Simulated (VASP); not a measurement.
# CsC2 (Pn-3m) in VASP: a series of runs

Runs on CsC2. Level: PBE. Tasks: single point, relaxation of cell and atoms.

Program: VASP 6.6.1. These are calculated values, not measurements. Logs are shortened: lines on timing, memory, paths and dates and some standing lists are left out, and cuts for length are marked.

## (1) The cell of the first run

Symmetry: Pn-3m, No. 224, cubic system. Conventional cell: a = 7.113 Å, b = 7.113 Å, c = 7.113 Å, α = 90.00°, β = 90.00°, γ = 90.00°. Within 4.1 Å of Cs (site symmetry -43m) lie 4 C at 3.08 Å. C (site symmetry -3m) has 2 Cs at 3.08 Å within 4.1 Å.

The cell was generated, and may not be a known phase.

## (2) Single point, PBE, collinear spin

The input, INCAR:

```
ALGO = Normal
EDIFF = 1E-6
ENCUT = 520
GGA = PE
ISIF = 2
ISMEAR = 0
ISPIN = 2
LASPH = T
LCHARG = F
LORBIT = 11
LREAL = F
LWAVE = F
MAGMOM = 0 0 1 1 1 1
NBANDS = 30
NELM = 150
PREC = Accurate
SIGMA = 0.1
```

The input, KPOINTS:

```
k-points
0
Gamma
  4 4 4
```

The input, POSCAR:

```
CsC2
1.0
    7.1133371654      0.0000000000      0.0000000000
    0.0000000000      7.1133371654      0.0000000000
    0.0000000000      0.0000000000      7.1133371654
Cs C
2 4
Direct
    0.0000000000      0.0000000000      0.0000000000
    0.5000000000      0.5000000000      0.5000000000
    0.2500000000      0.2500000000      0.2500000000
    0.2500000000      0.7500000000      0.7500000000
    0.7500000000      0.7500000000      0.2500000000
    0.7500000000      0.2500000000      0.7500000000
```

Potentials or basis: VASP PAW PBE potentials, release 64 (Cs_sv, C).

On the command line:

```bash
$ cat potpaw_PBE.64/Cs_sv/POTCAR potpaw_PBE.64/C/POTCAR > POTCAR
$ mpirun -np 1 vasp_std > vasp.out
```

OUTCAR:

```text
EDIFF = 1E-6
   ENCUT = 520
   GGA = PE
   ISIF = 2
   ISMEAR = 0
   ISPIN = 2
   LASPH = T
   LORBIT = 11
   LREAL = F
   NELM = 150
   PREC = Accurate

 ion  position               nearest neighbor table
   1  0.000  0.000  0.000-
   2  0.500  0.500  0.500-
   3  0.250  0.250  0.250-
   4  0.250  0.750  0.750-
   5  0.750  0.750  0.250-
   6  0.750  0.250  0.750-

  LATTYP: Found a simple cubic cell.
 ALAT       =     7.1133371654

  Lattice vectors:

 A1 = (   7.1133371654,   0.0000000000,   0.0000000000)
 A2 = (   0.0000000000,   7.1133371654,   0.0000000000)
 A3 = (   0.0000000000,   0.0000000000,   7.1133371654)

Analysis of symmetry for initial positions (statically):
=====================================================================
 Subroutine PRICEL returns:
 Original cell was already a primitive cell.

 Routine SETGRP: Setting up the symmetry group for a
 simple cubic supercell.

 Subroutine GETGRP returns: Found 48 space group operations
 (whereof 24 operations were pure point group operations)
 out of a pool of 48 trial point group operations.

The static configuration has the point symmetry T_d .
 The point group associated with its full space group is O_h .

Analysis of symmetry for dynamics (positions and initial velocities):
=====================================================================
 Subroutine PRICEL returns:
 Original cell was already a primitive cell.

 Routine SETGRP: Setting up the symmetry group for a
 simple cubic supercell.

 Subroutine GETGRP returns: Found 48 space group operations
 (whereof 24 operations were pure point group operations)
 out of a pool of 48 trial point group operations.

The dynamic configuration has the point symmetry T_d .
 The point group associated with its full space group is O_h .

Analysis of structural, dynamic, and magnetic symmetry:
=====================================================================
 Subroutine PRICEL returns:
 Original cell was already a primitive cell.

 Routine SETGRP: Setting up the symmetry group for a
 simple cubic supercell.

 Subroutine GETGRP returns: Found 48 space group operations
 (whereof 24 operations were pure point group operations)
 out of a pool of 48 trial point group operations.

The overall configuration has the point symmetry T_d .
 The point group associated with its full space group is O_h .

 Subroutine INISYM returns: Found 48 space group operations
 (whereof 24 operations are pure point group operations),
 and found     1 'primitive' translations

----------------------------------------------------------------------------------------

                                     Primitive cell

  volume of cell :     359.9318

  direct lattice vectors                    reciprocal lattice vectors
     7.113337165  0.000000000  0.000000000     0.140580993  0.000000000  0.000000000
     0.000000000  7.113337165  0.000000000     0.000000000  0.140580993  0.000000000
     0.000000000  0.000000000  7.113337165     0.000000000  0.000000000  0.140580993

  length of vectors
     7.113337165  7.113337165  7.113337165     0.140580993  0.140580993  0.140580993

  position of ions in fractional coordinates (direct lattice)
     0.000000000  0.000000000  0.000000000
     0.500000000  0.500000000  0.500000000
     0.250000000  0.250000000  0.250000000
     0.250000000  0.750000000  0.750000000
     0.750000000  0.750000000  0.250000000
     0.750000000  0.250000000  0.750000000

  ion indices of the primitive-cell ions
   primitive index   ion index
                 1           1
                 2           2
                 3           3
                 4           4
                 5           5
                 6           6

[... 27 lines left out ...]
            Coordinates               Weight
  0.000000  0.000000  0.000000      1.000000
  0.250000  0.000000  0.000000      6.000000
  0.500000  0.000000  0.000000      3.000000
  0.250000  0.250000  0.000000     12.000000
  0.500000  0.250000  0.000000     12.000000
  0.500000  0.500000  0.000000      3.000000
  0.250000  0.250000  0.250000      8.000000
  0.500000  0.250000  0.250000     12.000000
  0.500000  0.500000  0.250000      6.000000
  0.500000  0.500000  0.500000      1.000000
   k-points           NKPTS =     10   k-points in BZ     NKDIM =     10   number of bands    NBANDS=     30
   number of dos      NEDOS =    301   number of ions     NIONS =      6
   total plane-waves  NPLWV = 157464
   dimension x,y,z NGX =    54 NGY =   54 NGZ =   54
   dimension x,y,z NGXF=   108 NGYF=  108 NGZF=  108
   ions per type =               2   4
   NGX,Y,Z   is equivalent  to a cutoff of  12.62, 12.62, 12.62 a.u.
   NGXF,Y,Z  is equivalent  to a cutoff of  25.24, 25.24, 25.24 a.u.
 SYSTEM =  unknown system
   PREC   = accura    normal or accurate (medium, high low for compatibility)
   ISTART =      0    job   : 0-new  1-cont  2-samecut
   ICHARG =      2    charge: 1-file 2-atom 10-const
   ISPIN  =      2    spin polarized calculation?
   LNONCOLLINEAR =      F non collinear calculations
   LSORBIT =      F    spin-orbit coupling
   LASPH  =      T    aspherical Exc in radial PAW
   ENCUT  =  520.0 eV  38.22 Ry    6.18 a.u.  13.23 13.23 13.23*2*pi/ulx,y,z
   NELM   =    150;   NELMIN=  2; NELMDL= -5     # of ELM steps
   EDIFF  = 0.1E-05   stopping-criterion for ELM
   LREAL  =      F    real-space projection
   EDIFFG = 0.1E-04   stopping-criterion for IOM
   NSW    =      0    number of steps for IOM
   IBRION =     -1    ionic relax: 0-MD 1-quasi-New 2-CG
   NFREE  =      0    steps in history (QN), initial steepest desc. (CG)
   ISIF   =      2    stress and relaxation
   ISYM   =      2    0-nonsym 1-usesym 2-fastsym
   POTIM  = 0.5000    time-step for ionic-motion
   TEBEG  =    0.0;   TEEND  =   0.0 temperature during run
   PSTRESS=    0.0 pullay stress
   NELECT =      34.0000    total number of electrons
   NUPDOWN=      -1.0000    fix difference up-down
   EMIN   =  10.00;   EMAX   =-10.00  energy-range for DOS
   EFERMI =   0.00;   METHOD = LEGACY
   ISMEAR =     0;   SIGMA  =   0.10  broadening in eV -4-tet -1-fermi 0-gaus
   EFERMI_NEDOS =   21; number of points for ismear=-14 and -15
   IALGO  =     38    algorithm
   IMIX   =      4    mixing-type and parameters
     AMIX     =   0.40;   BMIX     =  1.00
     AMIX_MAG =   1.60;   BMIX_MAG =  1.00
  volume/ion in A,a.u.               =      59.99       404.82
  Fermi-wavevector in a.u.,A,eV,Ry     =   0.745580  1.408942  7.563342  0.555890
  Thomas-Fermi vector in A             =   1.841201
   LORBIT       =     11    0 simple, 1 ext, 2 COOP (PROOUT), +10 PAW based schemes
   GGA     = PE    functional components
   LHFCALC =     F    Hartree Fock is set to
   AEXX    =    0.0000 exact exchange contribution
   IVDW    =     0    specifies the selected vdW correction
   LEPSILON=     F    determine dielectric tensor
   LRPA    =     F    only Hartree local field effects (RPA)
 spin polarized calculation
 Gauss-broadening in eV      SIGMA  =   0.10
  energy-cutoff  :      520.00
  volume of cell :      359.93
 maximum number of plane-waves:      9808
 NGX is ok and might be reduce to    54
   NGX = 27   NGY = 27   NGZ = 27

 number of electron      33.9999991 magnetization       9.9987315

 number of electron      33.9999991 magnetization      10.0001787

 Free energy of the ion-electron system (eV)
  ---------------------------------------------------
  ext. energy  EPLUGINS =         0.00000000
  ---------------------------------------------------
  free energy    TOTEN  =       -14.21001180 eV

  energy without entropy =      -14.10664700  energy(sigma->0) =      -14.15832940

 E-fermi :  -2.6083     XC(G=0):  -5.0036

 val. band max:       -2.6095527860   @ k =   0.5000   0.2500   0.2500
 cond. band min:      -2.6078431396   @ k =   0.5000   0.5000   0.2500
 fundamental gap:      0.0017096464
 Fermi energy:        -2.6083299507

 spin component 1

 k-point     1 :       0.0000    0.0000    0.0000
  band No.  band energies     occupation
      1     -23.3459      1.00000
      2     -23.3416      1.00000
      3     -11.6851      1.00000
      4     -11.6851      1.00000
      5     -11.6851      1.00000
      6     -11.2530      1.00000
[... 309 lines left out ...]
     28       3.4411      0.00000
     29       3.4411      0.00000
 Fermi energy:        -2.6083299507

 spin component 2

 k-point     1 :       0.0000    0.0000    0.0000
  band No.  band energies     occupation
      1     -23.2673      1.00000
      2     -23.2646      1.00000
      3     -10.3870      1.00000
      4     -10.3870      1.00000
      5     -10.3870      1.00000
      6     -10.1507      1.00000
[... 309 lines left out ...]
     28       3.9329      0.00000
     29       3.9329      0.00000
 [bands above 29 left out]

------------------------ aborting loop because EDIFF is reached ----------------------------------------

  FORCE on cell =-STRESS in cart. coord.  units (eV):
  Direction    XX          YY          ZZ          XY          YZ          ZX
  --------------------------------------------------------------------------------------
  -------------------------------------------------------------------------------------
  Total        0.6836851      0.6836851      0.6836851     -0.0000000     -0.0000000     -0.0000000
  in kB        3.0433120      3.0433120      3.0433120     -0.0000000     -0.0000000     -0.0000000
  external PRESSURE =       3.0433120 kB  Pullay stress =       0.0000000 kB

 VOLUME and BASIS-vectors are now :
 -----------------------------------------------------------------------------
  energy-cutoff  :      520.00
  volume of cell :      359.93
      direct lattice vectors                 reciprocal lattice vectors
     7.113337165  0.000000000  0.000000000     0.140580993  0.000000000  0.000000000
     0.000000000  7.113337165  0.000000000     0.000000000  0.140580993  0.000000000
     0.000000000  0.000000000  7.113337165     0.000000000  0.000000000  0.140580993

 POSITION                                       TOTAL-FORCE (eV/Angst)
 -----------------------------------------------------------------------------------
      0.00000      0.00000      0.00000         0.000000      0.000000      0.000000
      3.55667      3.55667      3.55667         0.000000     -0.000000     -0.000000
      1.77833      1.77833      1.77833        -0.000000      0.000000      0.000000
      1.77833      5.33500      5.33500         0.000000      0.000000     -0.000000
      5.33500      5.33500      1.77833        -0.000000     -0.000000     -0.000000
      5.33500      1.77833      5.33500        -0.000000     -0.000000      0.000000
 -----------------------------------------------------------------------------------
    total drift:                                0.000000      0.000000      0.000000

  FREE ENERGIE OF THE ION-ELECTRON SYSTEM (eV)
  ---------------------------------------------------
  free  energy   TOTEN  =       -14.2100117994 eV

  energy  without entropy=      -14.1066470041  energy(sigma->0) =      -14.15832940

 total charge

# of ion       s       p       d       tot
------------------------------------------
    1        1.835   4.684   0.047   6.566
    2        1.835   4.684   0.047   6.566
    3        1.004   1.066   0.000   2.070
    4        1.004   1.066   0.000   2.070
    5        1.004   1.066   0.000   2.070
    6        1.004   1.066   0.000   2.070
--------------------------------------------------
tot          7.686  13.634   0.093  21.413

 magnetization (x)

# of ion       s       p       d       tot
------------------------------------------
    1        0.012   0.039   0.038   0.089
    2        0.012   0.039   0.038   0.089
    3        0.041   1.060   0.000   1.101
    4        0.041   1.060   0.000   1.101
    5        0.041   1.060   0.000   1.101
    6        0.041   1.060   0.000   1.101
--------------------------------------------------
tot          0.188   4.319   0.076   4.583
```

Wall time 4.8 min (1 thread of Intel Xeon Platinum 8259CL at 2.50GHz (Skylake/Cascade Lake), shared host); peak memory 0.59 GiB.

What came out:

```yaml
Free_energy: -14.2100 eV
Pressure: 0.3 GPa
Band_gap_on_the_k_mesh: zero (filled and empty bands overlap)
Net_moment: 10.00 μB per cell
Site_moments: Cs +0.09; C +1.10 μB
Valence_electrons_inside_the_program's_atomic_spheres: Cs 6.57; C 2.07
```

Caveat: spin-orbit coupling is left out, which moves the levels of the heavy elements.

## (3) Relaxation of cell and atoms, PBE, collinear spin

This run uses another cell than the first one, of 27.34 Å³/atom.

The input, INCAR:

```
SYSTEM = CsC2
PREC     = Accurate       ! precision mode
ENCUT    = 600            ! plane-wave cutoff, eV
EDIFF    = 1E-7           ! SCF threshold, eV
ISMEAR   = 0              ! smearing method
SIGMA    = 0.1            ! smearing width, eV
LREAL    = .FALSE.        ! projectors in reciprocal space
LASPH    = .TRUE.         ! aspherical terms in the spheres
NELM     = 150            ! most SCF steps
ALGO     = Normal         ! electronic algorithm
ISIF     = 3              ! what is computed and relaxed
LWAVE    = .FALSE.        ! write WAVECAR
LCHARG   = .FALSE.        ! write CHGCAR
ISPIN    = 2              ! spin polarisation
MAGMOM   = 0 0 1 1 1 1    ! initial moments
LORBIT   = 11             ! projections on sites
GGA      = PE             ! functional
IBRION   = 2              ! ionic algorithm
NSW      = 90             ! ionic steps
EDIFFG   = -0.04          ! ionic threshold
```

The input, KPOINTS:

```
Automatic mesh
0
G
  4 4 4
  0 0 0
```

POSCAR: that of step 2 with these lines changed.

```diff
@@ -2,5 +2,5 @@
 1.0
-    7.1133371654      0.0000000000      0.0000000000
-    0.0000000000      7.1133371654      0.0000000000
-    0.0000000000      0.0000000000      7.1133371654
+    5.4741075700      0.0000000000      0.0000000000
+    0.0000000000      5.4741075700      0.0000000000
+    0.0000000000      0.0000000000      5.4741075700
 Cs C
```

Potentials or basis: VASP PAW PBE potentials, release 64 (Cs_sv, C).

On the command line:

```bash
$ cat potpaw_PBE.64/Cs_sv/POTCAR potpaw_PBE.64/C/POTCAR > POTCAR
$ mpirun -np 1 vasp_std > vasp.out
```

It took 21 min on 1 thread of Intel Xeon Platinum 8259CL at 2.50GHz (Skylake/Cascade Lake), shared host; peak memory 0.45 GiB.

It converged, with:

- Free energy: -13.9298 eV
- Relaxed volume: 55.34 Å³/atom
- Relaxed cell: a = 6.924 Å, b = 6.924 Å, c = 6.924 Å, α = 90.00°, β = 90.00°, γ = 90.00°
- Space group after relaxing (to 0.1 Å): Pn-3m (No. 224)
- Energy gained by relaxing: 513.4 meV/atom
- Ionic steps: 5
- Pressure after relaxing: 0.0 GPa
- Net moment: 10.00 μB per cell
- Site moments: Cs +0.09; C +1.10 μB
- Valence electrons inside the program's atomic spheres: Cs 6.57; C 2.08

Step by step:
```csv
step,energy change (eV),largest force (eV/Å),pressure (GPa),volume (Å³)
1,0.0000,0.0000,4.86,164.04
2,-0.5854,0.0000,4.91,184.51
3,-2.6985,0.0000,2.11,255.99
4,-2.4669,0.0000,-1.54,449.93
5,-3.0804,0.0000,-0.03,332.02
```

Final structure:
```xyz
6
Lattice="6.9245 0.0000 0.0000 0.0000 6.9245 0.0000 0.0000 0.0000 6.9245" Properties=species:S:1:pos:R:3 pbc="T T T"
Cs    0.0000    0.0000    0.0000
Cs    3.4622    3.4622    3.4622
C     1.7311    1.7311    1.7311
C     1.7311    5.1934    5.1934
C     5.1934    5.1934    1.7311
C     5.1934    1.7311    5.1934
```

Levels at points of the mesh, in eV from the Fermi level:
Spin up:
```
           k point  band 19  band 20  band 21  band 22  band 23
(0.00, 0.00, 0.00)    -0.15    -0.15    -0.15     0.18     0.18
(0.50, 0.00, 0.00)    -0.20    -0.20    -0.03    -0.03     0.00
(0.50, 0.50, 0.00)    -0.23    -0.23    -0.09    -0.09    -0.04
(0.50, 0.50, 0.50)    -0.03    -0.03    -0.03    -0.02    -0.02
```
Spin down:
```
           k point  band 8  band 9  band 10  band 11  band 12  band 13  band 14  band 15  band 16  band 17
(0.00, 0.00, 0.00)   -7.60   -5.78    -5.15    -5.15    -5.15     1.59     1.59     1.87     2.19     2.19
(0.50, 0.00, 0.00)   -7.61   -5.43    -5.43    -5.16    -5.16     1.80     1.80     1.99     1.99     2.20
(0.50, 0.50, 0.00)   -7.59   -5.42    -5.42    -5.18    -5.18     1.97     1.97     2.06     2.06     2.11
(0.50, 0.50, 0.50)   -7.61   -5.64    -5.18    -5.18    -5.18     1.70     1.72     1.72     1.72     2.47
```

Caveat: the volume moved by over 15 % at a fixed basis, so the end points are rough; the highest band isn't always empty, so the run may have too few bands; spin-orbit coupling is left out, which moves the levels of the heavy elements.

A second look at the settings:

There is a warning in the output of one of the VASP runs behind these results (CsC2, PBE, 4×4×4 mesh):

```
Your highest band is occupied at some k-points! Unless you are
performing a calculation for an insulator or semiconductor, without
unoccupied bands, you have included TOO FEW BANDS!! Please increase
the parameter NBANDS in file INCAR to ensure that the highest band
is unoccupied at all k-points. It is always recommended to include
a few unoccupied bands to accelerate the convergence of
molecular-dynamics runs (even for insulators or semiconductors),
since the presence of unoccupied bands improves wavefunction
prediction and helps to suppress 'band-crossings'.
```

With 23 bands the highest one wasn't always empty. A run without an empty band can't tell whether further states should be occupied, and if they should, its results are off.

So the calculation was run again with this line in the INCAR, and nothing else changed:

```
NBANDS = 33
```

The warning no longer appears.

|  | first run | second run |
| --- | --- | --- |
| energy per atom, σ → 0 (eV) | -2.3167 | -2.3174 |
| relaxed volume per atom (Å³) | 55.34 | 55.39 |
| relaxed length of the first cell vector (Å) | 6.924 | 6.927 |
| size of the cell's net moment (μB) | 10.00 | 10.00 |

Here the values hardly move, which could only be known by checking.

Both runs used VASP 6.6.1, the later one in a build with local bug fixes. The second took 7.8 min on one core of an Intel Xeon 6975P-C, on a shared host.
